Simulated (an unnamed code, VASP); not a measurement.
**Cross-check of TiO2 between VASP and the unnamed code**

Wanted: the spread between two codes on one cell, functional and k mesh. The cell is taken from a series of runs on this material, whose earlier steps may have relaxed, scaled, displaced or heated it; both programs get it as it stands.

Program: the unnamed code. Level of theory: plane waves, with VASP 6.6.1 beside it; PBE. Results are calculated unless marked as measured.

## (1) Set-up

The cell holds 3 atoms: 1 Ti and 2 O. Its edges and angles: a = 2.989 Å, b = 3.012 Å, c = 28.308 Å, α = 90.0°, β = 90.0°, γ = 119.8°. Vacuum lies along c.

## (2) VASP: zone-centre phonons, PBE, pair 1

Second derivatives magnify differences that forces hide, and they need a tight electronic threshold.

Lines of VASP's logs that name or quote its potential files are left out.

INCAR reads:

```
SYSTEM = TiO2
PREC = Accurate
ENCUT = 600
EDIFF = 1E-08
NELM = 120
ISMEAR = 0
SIGMA = 0.01
LREAL = .FALSE.
ALGO = Normal
GGA = PE
NBANDS = 18
LASPH = .TRUE.
LORBIT = 11
LWAVE = .FALSE.
LCHARG = .FALSE.
ISIF = 2
LDIPOL = .TRUE.
IDIPOL = 3
DIPOL = 0.5 0.5 0.353
LVHAR = .TRUE.
IBRION = 8
GGA_COMPAT = .FALSE.
EFERMI = MIDGAP
NELMDL = -8
KPAR = 2
```

POSCAR reads:

```
TiO2
1.0
    2.9892727574      0.0000000000      0.0000000000
   -1.4946363787      2.6146740082      0.0000000000
    0.0000000000      0.0000000000     28.3080000000
Ti O
1 2
Direct
    0.0000000000      0.0000000000      0.3532570298
    0.3332518339      0.6665036678      0.3871285440
    0.6667481661      0.3334963322      0.3193855156
```

KPOINTS reads:

```
Automatic mesh
0
Gamma
9 9 1
0 0 0
```

Potentials, in the order of the species: Ti_sv and O (PBE family, release 64).

Run with:

```
mpirun -np 2 vasp_std
```

Numbers of over 12 decimals in the logs are rounded to 6 here.

The log of the run:

```text
[banner, memory and clock lines left out]
running    2 mpi-ranks, on    1 nodes
 distrk:  each k-point on    1 cores,    2 groups
 distr:  one band on    1 cores,    1 groups

 POSCAR found type information on POSCAR TiO
 POSCAR found :  2 types and       3 ions
 LDA part: xc-table for (Slater+PW92), standard interpolation
 POSCAR, INCAR and KPOINTS ok, starting setup
 FFT: planning ... GRIDC
 FFT: planning ... GRID_SOFT
 FFT: planning ... GRID
 WAVECAR not read
 entering main loop
       N       E                     dE             d eps       ncg     rms          rms(c)
DAV:   1     0.236407472260E+03    0.23641E+03   -0.12242E+04  1100   0.117E+03
DAV:   2     0.364043023549E+01   -0.23277E+03   -0.22407E+03  1252   0.297E+02
DAV:   3    -0.335540043717E+02   -0.37194E+02   -0.37066E+02  1384   0.123E+02
DAV:   4    -0.348979000185E+02   -0.13439E+01   -0.13421E+01  1300   0.231E+01
DAV:   5    -0.349694247927E+02   -0.71525E-01   -0.71504E-01  1370   0.396E+00
DAV:   6    -0.349712224170E+02   -0.17976E-02   -0.17976E-02  1308   0.574E-01
DAV:   7    -0.349712541811E+02   -0.31764E-04   -0.31763E-04  1396   0.808E-02
DAV:   8    -0.349712546262E+02   -0.44515E-06   -0.44516E-06  1302   0.900E-03    0.217E+01
DAV:   9    -0.272900334153E+02    0.76812E+01   -0.51164E+01  1190   0.803E+01    0.983E+00
DAV:  10    -0.267620811191E+02    0.52795E+00   -0.13923E+01  1180   0.340E+01    0.693E+00
DAV:  11    -0.265629810709E+02    0.19910E+00   -0.24738E+00  1026   0.184E+01    0.244E+00
DAV:  12    -0.265327408517E+02    0.30240E-01   -0.20942E-01  1104   0.420E+00    0.170E+00
DAV:  13    -0.265085299851E+02    0.24211E-01   -0.36203E-02  1082   0.214E+00    0.103E+00
DAV:  14    -0.264988034808E+02    0.97265E-02   -0.62381E-02  1104   0.289E+00    0.238E-01
[...]
DAV:  24    -0.264989250726E+02   -0.24453E-04   -0.16377E-06  1142   0.583E-03    0.128E-03
DAV:  25    -0.264989267045E+02   -0.16320E-05   -0.12749E-07  1196   0.439E-03    0.751E-04
DAV:  26    -0.264989317943E+02   -0.50898E-05   -0.10957E-07  1076   0.223E-03    0.576E-04
DAV:  27    -0.264989325257E+02   -0.73138E-06   -0.46708E-09   954   0.433E-04    0.456E-04
DAV:  28    -0.264989330534E+02   -0.52767E-06   -0.64191E-09   732   0.536E-04    0.148E-04
DAV:  29    -0.264989331053E+02   -0.51929E-07   -0.72476E-10   772   0.323E-04    0.507E-05
DAV:  30    -0.264989331404E+02   -0.35116E-07   -0.74521E-11   638   0.119E-04    0.270E-05
DAV:  31    -0.264989331501E+02   -0.96575E-08    0.10027E-10   702   0.892E-05
   1 F= -.26498933E+02 E0= -.26498933E+02  d E =0.000000E+00
 Linear response reoptimize wavefunctions to high precision
DAV:   1    -0.264989331561E+02   -0.59863E-08    0.21027E-10   780   0.416E-05
DAV:   2    -0.264989331560E+02    0.43656E-10    0.22432E-10   630   0.119E-05
 Linear response DOF=           6
 Linear response progress:
  Degree of freedom:   1/  6
       N       E                     dE             d eps       ncg     rms          rms(c)
RMM:   1    -0.713277931853E+00   -0.71328E+00    0.72467E+00   913   0.127E+02
RMM:   2    -0.690230242163E+00    0.23048E-01   -0.15065E-01  1515   0.366E+00    0.270E-01
RMM:   3    -0.687775800515E+00    0.24544E-02   -0.26552E-02  1799   0.100E+00    0.143E-01
RMM:   4    -0.686884101913E+00    0.89170E-03   -0.15440E-02  1897   0.514E-01    0.261E-02
RMM:   5    -0.687726371057E+00   -0.84227E-03   -0.29333E-03  2089   0.213E-01    0.242E-02
RMM:   6    -0.688675085384E+00   -0.94871E-03   -0.37863E-04  1941   0.876E-02    0.103E-02
RMM:   7    -0.689131315622E+00   -0.45623E-03   -0.13772E-04  1974   0.503E-02    0.697E-03
RMM:   8    -0.689007457789E+00    0.12386E-03   -0.69992E-05  2087   0.265E-02    0.221E-03
RMM:   9    -0.688867676113E+00    0.13978E-03   -0.44766E-05  2039   0.168E-02    0.245E-03
RMM:  10    -0.688961688211E+00   -0.94012E-04   -0.24944E-05  1943   0.109E-02    0.221E-04
RMM:  11    -0.688965783956E+00   -0.40957E-05   -0.21426E-05  2237   0.697E-03    0.197E-04
RMM:  12    -0.688976101700E+00   -0.10318E-04   -0.14565E-05  2185   0.481E-03    0.407E-04
RMM:  13    -0.688973444532E+00    0.26572E-05   -0.11826E-05  2158   0.355E-03    0.303E-04
[...]
RMM:   7    -0.968146656144E+00   -0.73557E-03   -0.27856E-04  1833   0.100E-01    0.144E-02
RMM:   8    -0.968755303484E+00   -0.60865E-03   -0.16391E-04  1779   0.648E-02    0.707E-03
RMM:   9    -0.968967546906E+00   -0.21224E-03   -0.42875E-05  1894   0.314E-02    0.333E-03
RMM:  10    -0.969179147626E+00   -0.21160E-03   -0.21940E-05  1872   0.233E-02    0.286E-03
RMM:  11    -0.969294831136E+00   -0.11568E-03   -0.17227E-05  1923   0.150E-02    0.135E-03
RMM:  12    -0.969324636706E+00   -0.29806E-04   -0.15905E-05  1953   0.106E-02    0.123E-03
RMM:  13    -0.969318994405E+00    0.56423E-05   -0.11894E-05  1950   0.664E-03    0.463E-04
RMM:  14    -0.969313687514E+00    0.53069E-05   -0.80171E-06  1969   0.458E-03    0.346E-04
RMM:  15    -0.969305128663E+00    0.85589E-05   -0.59998E-06  2058   0.302E-03    0.119E-04
RMM:  16    -0.969289306069E+00    0.15823E-04   -0.44918E-06  2032   0.228E-03    0.108E-04
RMM:  17    -0.969279932275E+00    0.93738E-05   -0.30293E-06  2045   0.164E-03    0.428E-05
RMM:  18    -0.969275719777E+00    0.42125E-05   -0.19372E-06  2058   0.125E-03    0.357E-05
[...]
first order change of Fermi-energy   0.27209E+00
 force on displaced ion       1 direction 3 :  -0.000   0.420 -62.088
 Linear response progress:
  Degree of freedom:   4/  6
       N       E                     dE             d eps       ncg     rms          rms(c)
RMM:   1    -0.371513984926E+00   -0.37151E+00    0.16048E-01  3401   0.399E+00
RMM:   2    -0.356597500635E+00    0.14916E-01   -0.16103E-02  2794   0.100E+00    0.178E-01
RMM:   3    -0.358681659607E+00   -0.20842E-02   -0.43292E-03  3228   0.341E-01    0.971E-02
RMM:   4    -0.360591526662E+00   -0.19099E-02   -0.11308E-03  3205   0.203E-01    0.258E-02
RMM:   5    -0.360928686424E+00   -0.33716E-03   -0.45625E-04  3687   0.946E-02    0.688E-03
RMM:   6    -0.360934126108E+00   -0.54397E-05   -0.95421E-05  3657   0.429E-02    0.426E-03
RMM:   7    -0.360905883845E+00    0.28242E-04   -0.24616E-05  3649   0.229E-02    0.239E-03
RMM:   8    -0.360899606452E+00    0.62774E-05   -0.77801E-06  3648   0.126E-02    0.979E-04
RMM:   9    -0.360913032654E+00   -0.13426E-04   -0.44321E-06  3604   0.684E-03    0.339E-04
RMM:  10    -0.360914119889E+00   -0.10872E-05   -0.26844E-06  3733   0.379E-03    0.103E-04
RMM:  11    -0.360913757645E+00    0.36224E-06   -0.47880E-06  3789   0.214E-03    0.496E-05
RMM:  12    -0.360913364775E+00    0.39287E-06   -0.22268E-06  3792   0.126E-03    0.445E-05
RMM:  13    -0.360913336546E+00    0.28229E-07   -0.14650E-06  3780   0.730E-04    0.172E-05
RMM:  14    -0.360913324659E+00    0.11887E-07   -0.65804E-07  3842   0.430E-04    0.163E-05
RMM:  15    -0.360913204730E+00    0.11993E-06   -0.46102E-07  3756   0.254E-04    0.726E-06
RMM:  16    -0.360913138275E+00    0.66454E-07   -0.20405E-07  3797   0.157E-04    0.541E-06
RMM:  17    -0.360913145870E+00   -0.75945E-08   -0.17800E-07  3694   0.959E-05    0.613E-06
RMM:  18    -0.360913137984E+00    0.78857E-08   -0.37978E-08  3766   0.619E-05    0.314E-06
 first order change of Fermi-energy  -0.68105E-03
 force on displaced ion       2 direction 1 :  -7.198   0.020  -0.002
 Linear response progress:
  Degree of freedom:   5/  6
       N       E                     dE             d eps       ncg     rms          rms(c)
RMM:   1    -0.371725534614E+00   -0.37173E+00    0.15893E-01  2059   0.398E+00
RMM:   2    -0.356726947733E+00    0.14999E-01   -0.16341E-02  1719   0.101E+00    0.177E-01
RMM:   3    -0.358783322114E+00   -0.20564E-02   -0.43683E-03  1996   0.342E-01    0.963E-02
RMM:   4    -0.360687121058E+00   -0.19038E-02   -0.11573E-03  1956   0.204E-01    0.258E-02
RMM:   5    -0.361012023252E+00   -0.32490E-03   -0.44685E-04  2264   0.976E-02    0.111E-02
RMM:   6    -0.361030376951E+00   -0.18354E-04   -0.92157E-05  2161   0.487E-02    0.617E-03
RMM:   7    -0.361011028237E+00    0.19349E-04   -0.31206E-05  2281   0.266E-02    0.279E-03
RMM:   8    -0.361002782009E+00    0.82462E-05   -0.10370E-05  2240   0.144E-02    0.962E-04
RMM:   9    -0.361006565985E+00   -0.37840E-05   -0.11584E-05  2283   0.788E-03    0.427E-04
RMM:  10    -0.361007724829E+00   -0.11588E-05   -0.81121E-06  2263   0.446E-03    0.347E-04
RMM:  11    -0.361007287560E+00    0.43727E-06   -0.57627E-06  2287   0.257E-03    0.145E-04
RMM:  12    -0.361006297102E+00    0.99046E-06   -0.29342E-06  2298   0.152E-03    0.647E-05
RMM:  13    -0.361006080859E+00    0.21624E-06   -0.24393E-06  2310   0.875E-04    0.161E-05
RMM:  14    -0.361006099956E+00   -0.19096E-07   -0.10134E-06  2334   0.517E-04    0.941E-06
RMM:  15    -0.361006089545E+00    0.10411E-07   -0.56636E-07  2333   0.304E-04    0.413E-06
RMM:  16    -0.361006067063E+00    0.22482E-07   -0.32994E-07  2348   0.185E-04    0.413E-06
RMM:  17    -0.361006019812E+00    0.47251E-07   -0.26084E-07  2230   0.118E-04    0.398E-06
RMM:  18    -0.361006038178E+00   -0.18366E-07   -0.22090E-07  2304   0.770E-05    0.258E-06
RMM:  19    -0.361006016663E+00    0.21515E-07   -0.43932E-08  2147   0.537E-05    0.388E-06
RMM:  20    -0.361006017983E+00   -0.13196E-08   -0.21580E-08  2267   0.372E-05    0.205E-06
 first order change of Fermi-energy   0.35677E+00
 force on displaced ion       2 direction 2 :  -0.000  -6.906   0.224
 Linear response progress:
  Degree of freedom:   6/  6
       N       E                     dE             d eps       ncg     rms          rms(c)
RMM:   1    -0.424464311874E+00   -0.42446E+00    0.68423E-02  1944   0.480E+00
RMM:   2    -0.390106752636E+00    0.34358E-01   -0.20006E-02  1780   0.106E+00    0.332E-01
RMM:   3    -0.390851045433E+00   -0.74429E-03   -0.86132E-03  1779   0.554E-01    0.228E-01
RMM:   4    -0.390637658571E+00    0.21339E-03   -0.21465E-03  1789   0.308E-01    0.104E-01
RMM:   5    -0.391593362961E+00   -0.95570E-03   -0.93788E-04  1969   0.171E-01    0.230E-02
RMM:   6    -0.391529229854E+00    0.64133E-04   -0.29781E-04  2086   0.881E-02    0.132E-02
RMM:   7    -0.391552909342E+00   -0.23679E-04   -0.75804E-05  2225   0.445E-02    0.124E-02
RMM:   8    -0.391561994991E+00   -0.90856E-05   -0.19030E-05  2246   0.224E-02    0.172E-02
RMM:   9    -0.391563312612E+00   -0.13176E-05   -0.77130E-06  1951   0.244E-02    0.567E-03
RMM:  10    -0.391581886892E+00   -0.18574E-04    0.12113E-05  2010   0.983E-03    0.276E-03
RMM:  11    -0.391604395550E+00   -0.22509E-04    0.37956E-06  1996   0.831E-03    0.105E-03
RMM:  12    -0.391609218180E+00   -0.48226E-05    0.17557E-06  2097   0.429E-03    0.165E-03
RMM:  13    -0.391604991367E+00    0.42268E-05    0.34481E-06  2047   0.267E-03    0.925E-04
RMM:  14    -0.391602360317E+00    0.26310E-05   -0.29558E-07  2144   0.189E-03    0.349E-04
[...]
RMM:  20    -0.391592111694E+00    0.29175E-06   -0.23199E-08  2249   0.105E-04    0.199E-05
RMM:  21    -0.391591935694E+00    0.17600E-06    0.12646E-07  2076   0.891E-05    0.791E-06
RMM:  22    -0.391591952803E+00   -0.17109E-07    0.18649E-07  2285   0.516E-05    0.311E-06
RMM:  23    -0.391592000705E+00   -0.47902E-07   -0.30011E-08  2074   0.406E-05    0.132E-06
RMM:  24    -0.391592032999E+00   -0.32293E-07    0.98333E-08  2226   0.292E-05    0.132E-06
RMM:  25    -0.391592080610E+00   -0.47611E-07    0.53838E-08  2076   0.252E-05    0.583E-07
RMM:  26    -0.391592093192E+00   -0.12582E-07    0.43803E-08  2171   0.200E-05    0.165E-07
RMM:  27    -0.391592100868E+00   -0.76757E-08    0.80246E-08  2107   0.178E-05    0.168E-07
 first order change of Fermi-energy  -0.18387E+01
 force on displaced ion       2 direction 3 :  -0.000   0.272  -7.506
 Linear response finished
```

From OUTCAR (step 2):

```text
ion  position               nearest neighbor table
   1  0.000  0.000  0.353-   3 1.98   2 1.98   3 1.98   2 1.98   3 1.99   2 1.99
   2  0.333  0.667  0.387-   1 1.98   1 1.98   1 1.99
   3  0.667  0.333  0.319-   1 1.98   1 1.98   1 1.99

  LATTYP: Found a base centered orthorhombic cell.
 ALAT       =     2.9892727574
 B/A-ratio  =     1.7493713156
 C/A-ratio  =     9.4698618351

 Subroutine GETGRP returns: Found  4 space group operations
 (whereof  2 operations were pure point group operations)

The static configuration has the point symmetry C_1h.
 The point group associated with its full space group is C_2h.

 Found     25 irreducible k-points:

   k-points           NKPTS =     25   k-points in BZ     NKDIM =     25   number of bands    NBANDS=     18

   dimension x,y,z NGX =    24 NGY =   24 NGZ =  240
   dimension x,y,z NGXF=    48 NGYF=   48 NGZF=  480

   ENCUT  =  600.0 eV  44.10 Ry    6.64 a.u.   5.97  6.02 56.54*2*pi/ulx,y,z

   NELECT =      24.0000    total number of electrons

 k-points in reciprocal lattice and weights: Automatic mesh
   0.00000000  0.00000000  0.00000000       0.012
   0.11111111  0.00000000  0.00000000       0.049
   0.22222222 -0.00000000  0.00000000       0.049
   0.33333333  0.00000000  0.00000000       0.049
   0.44444444 -0.00000000  0.00000000       0.049
   0.00000000  0.11111111  0.00000000       0.025
   0.11111111  0.11111111  0.00000000       0.049
   0.22222222  0.11111111  0.00000000       0.049
   0.33333333  0.11111111  0.00000000       0.049
[...]
0.00000000  0.44444444  0.00000000       0.025
   0.11111111  0.44444444  0.00000000       0.025

 dipolmoment           0.000000      0.000000      0.000000 electrons x Angstroem

 average (electrostatic) potential at core
       1 -87.0185       2 -80.0645       3 -80.0645

  Total       -0.0365362     -0.6279013      0.0164966      0.0000000     -0.0062394      0.0000000
  in kB       -0.2645706     -4.5468402      0.1194575      0.0000000     -0.0451814      0.0000000
  external PRESSURE =      -1.5639844 kB  Pullay stress =       0.0000000 kB

  energy-cutoff  :      600.00
  volume of cell :      221.25
      direct lattice vectors                 reciprocal lattice vectors
     2.989272757  0.000000000  0.000000000     0.334529526  0.191228428  0.000000000
    -1.494636379  2.614674008  0.000000000     0.000000000  0.382456856  0.000000000
     0.000000000  0.000000000 28.308000000     0.000000000  0.000000000  0.035325703

 POSITION                                       TOTAL-FORCE (eV/Angst)
 -----------------------------------------------------------------------------------
      0.00000      0.00000     10.00000         0.000000      0.000000     -0.000000
      0.00000      1.74269     10.95883         0.000000     -0.003258      0.053055
      1.49464      0.87198      9.04117        -0.000000      0.003258     -0.053055
 -----------------------------------------------------------------------------------
    total drift:                                0.000000     -0.000001      0.000042

 Eigenvectors and eigenvalues of the dynamical matrix
 ----------------------------------------------------

   1 f  =   19.464634 THz   122.299904 2PiTHz  649.270310 cm-1    80.499223 meV
             X         Y         Z           dx          dy          dz
      0.000000  0.000000 10.000000    -0.000000   -0.010362    0.937011
      0.000000  1.742690 10.958835    -0.000000    0.008918   -0.246722
      1.494636  0.871984  9.041165     0.000000    0.008918   -0.246722

   2 f  =   17.235189 THz   108.291888 2PiTHz  574.904032 cm-1    71.278983 meV
             X         Y         Z           dx          dy          dz
      0.000000  0.000000 10.000000    -0.000000    0.000000   -0.000000
      0.000000  1.742690 10.958835    -0.000000    0.019644   -0.706834
      1.494636  0.871984  9.041165     0.000000   -0.019644    0.706834

   3 f  =   14.555844 THz    91.457066 2PiTHz  485.530696 cm-1    60.198107 meV
             X         Y         Z           dx          dy          dz
      0.000000  0.000000 10.000000    -0.000000    0.000000   -0.000000
      0.000000  1.742690 10.958835     0.707107    0.000000    0.000000
      1.494636  0.871984  9.041165    -0.707107   -0.000000   -0.000000

   4 f  =   14.347106 THz    90.145527 2PiTHz  478.567953 cm-1    59.334837 meV
             X         Y         Z           dx          dy          dz
      0.000000  0.000000 10.000000     0.000000   -0.000000    0.000000
      0.000000  1.742690 10.958835    -0.000000    0.706834    0.019644
      1.494636  0.871984  9.041165     0.000000   -0.706834   -0.019644

   5 f  =    3.680166 THz    23.123163 2PiTHz  122.757116 cm-1    15.219936 meV
             X         Y         Z           dx          dy          dz
      0.000000  0.000000 10.000000     0.638231    0.000000    0.000000
      0.000000  1.742690 10.958835    -0.544363   -0.000000    0.000000
      1.494636  0.871984  9.041165    -0.544363   -0.000000    0.000000

   6 f  =    2.910673 THz    18.288300 2PiTHz   97.089614 cm-1    12.037573 meV
             X         Y         Z           dx          dy          dz
      0.000000  0.000000 10.000000     0.000000   -0.630246   -0.027164
      0.000000  1.742690 10.958835    -0.000000    0.548345   -0.018528
      1.494636  0.871984  9.041165    -0.000000    0.548345   -0.018528

   7 f/i=    0.008377 THz     0.052633 2PiTHz    0.279422 cm-1     0.034644 meV
             X         Y         Z           dx          dy          dz
      0.000000  0.000000 10.000000     0.000000    0.776026    0.000143
      0.000000  1.742690 10.958835     0.000000    0.445973    0.000095
      1.494636  0.871984  9.041165     0.000000    0.445973    0.000095

   8 f/i=    0.025267 THz     0.158760 2PiTHz    0.842831 cm-1     0.104498 meV
             X         Y         Z           dx          dy          dz
      0.000000  0.000000 10.000000     0.769845   -0.000000   -0.000000
      0.000000  1.742690 10.958835     0.451297   -0.000000   -0.000000
      1.494636  0.871984  9.041165     0.451297   -0.000000   -0.000000

   9 f/i=   11.387964 THz    71.552687 2PiTHz  379.861586 cm-1    47.096813 meV
             X         Y         Z           dx          dy          dz
      0.000000  0.000000 10.000000     0.000000   -0.021599    0.348242
      0.000000  1.742690 10.958835     0.000000    0.018595    0.662408
      1.494636  0.871984  9.041165     0.000000    0.018595    0.662408

 ELASTIC MODULI CONTR FROM IONIC RELAXATION (kBar)
 Direction    XX          YY          ZZ          XY          YZ          ZX
 --------------------------------------------------------------------------------
 XX        -140.1639   -136.5019   -202.2481     -0.0000     15.1627      0.0000
 YY        -136.5019   -135.3198   -199.4290     -0.0000     -4.2113      0.0000
 ZZ        -202.2481   -199.4290   -294.3802     -0.0000      2.2588      0.0000
 XY          -0.0000     -0.0000     -0.0000     -0.5190      0.0000     10.2409
 YZ          15.1627     -4.2113      2.2588      0.0000   -152.7050     -0.0000
 ZX           0.0000      0.0000      0.0000     10.2409     -0.0000   -202.0613
 --------------------------------------------------------------------------------

 vacuum level on the upper side and lower side of the slab         1.762         1.762
```

This run has no spin polarisation, so a moment on Ti, if there is one, isn't seen. The gap is read on the k-mesh alone, so it is an upper bound where the band edges lie off the mesh. Energies printed during the response cycles are not total energies of the cell.

## A fault in the set-up: the dipole correction in a response run

The input of VASP's phonon run in step 2 combines linear response (IBRION = 8) with the dipole correction (LDIPOL). VASP doesn't warn of that, but in this version the combination can spoil the modes that move atoms along the normal. The modes show it: a free slab can be moved in any direction at no cost, so three of them must be zero, yet only two lie within 10 cm⁻¹ of zero.

The rerun leaves the dipole correction out. Changes to INCAR:

```diff
-LDIPOL = .TRUE.
-IDIPOL = 3
-DIPOL = 0.5 0.5 0.353
-LVHAR = .TRUE.
-KPAR = 2
+KPAR = 4
```

KPAR shares the k points among the ranks. The runs of the test:

| run | LDIPOL |
| --- | --- |
| first run | on |
| rerun | off |
| finite displacements | on |

The modes in cm⁻¹, with imaginary ones negative and each column sorted, so that a row need not be the same vibration throughout:

| no. | first run | rerun | finite displacements |
| --- | --- | --- | --- |
| 1 | -379.9 | -1.3 | -0.2 |
| 2 | -0.8 | -0.1 | -0.2 |
| 3 | -0.3 | -0.1 | -0.1 |
| 4 | 97.1 | 95.0 | 94.6 |
| 5 | 122.8 | 121.9 | 122.4 |
| 6 | 478.6 | 478.6 | 478.1 |
| 7 | 485.5 | 485.5 | 485.0 |
| 8 | 574.9 | 573.4 | 573.1 |
| 9 | 649.3 | 609.2 | 611.9 |

Finite displacements (IBRION = 6) are an independent check, and do work with the dipole correction. Row by row, the rerun and that check differ by at most 2.8 cm⁻¹. Differences are taken before rounding. The first run was on 2 MPI ranks of Intel Xeon Platinum 8488C (Sapphire Rapids), shared host. The new runs used another build of VASP 6.6.1, on 4 MPI ranks of AMD EPYC (Zen 4) in a virtual machine, shared host.

Row by row, the first run and the rerun differ most at no. 1 (-379.9 against -1.3 cm⁻¹) and no. 9 (649.3 against 609.2 cm⁻¹). These values supersede the first ones. Other numbers and conclusions above still rest on the first settings, and may be off too.

[end of part 1 of 2]

[Lines on the potential files, build, host, timing and source positions are cut from VASP's logs without a mark.]

[Logs are printed without paths, hosts, clocks, repeated set-up lines and the standing remarks that a program may print on its own settings, such as how far it seeks lower states.]

[Hosts, paths, dates, database ids (printed as entryN), source tags and the programs' standing remarks are cut or masked in the printed files.]

[VASP runs that did not converge can be left out without a line of their own.]
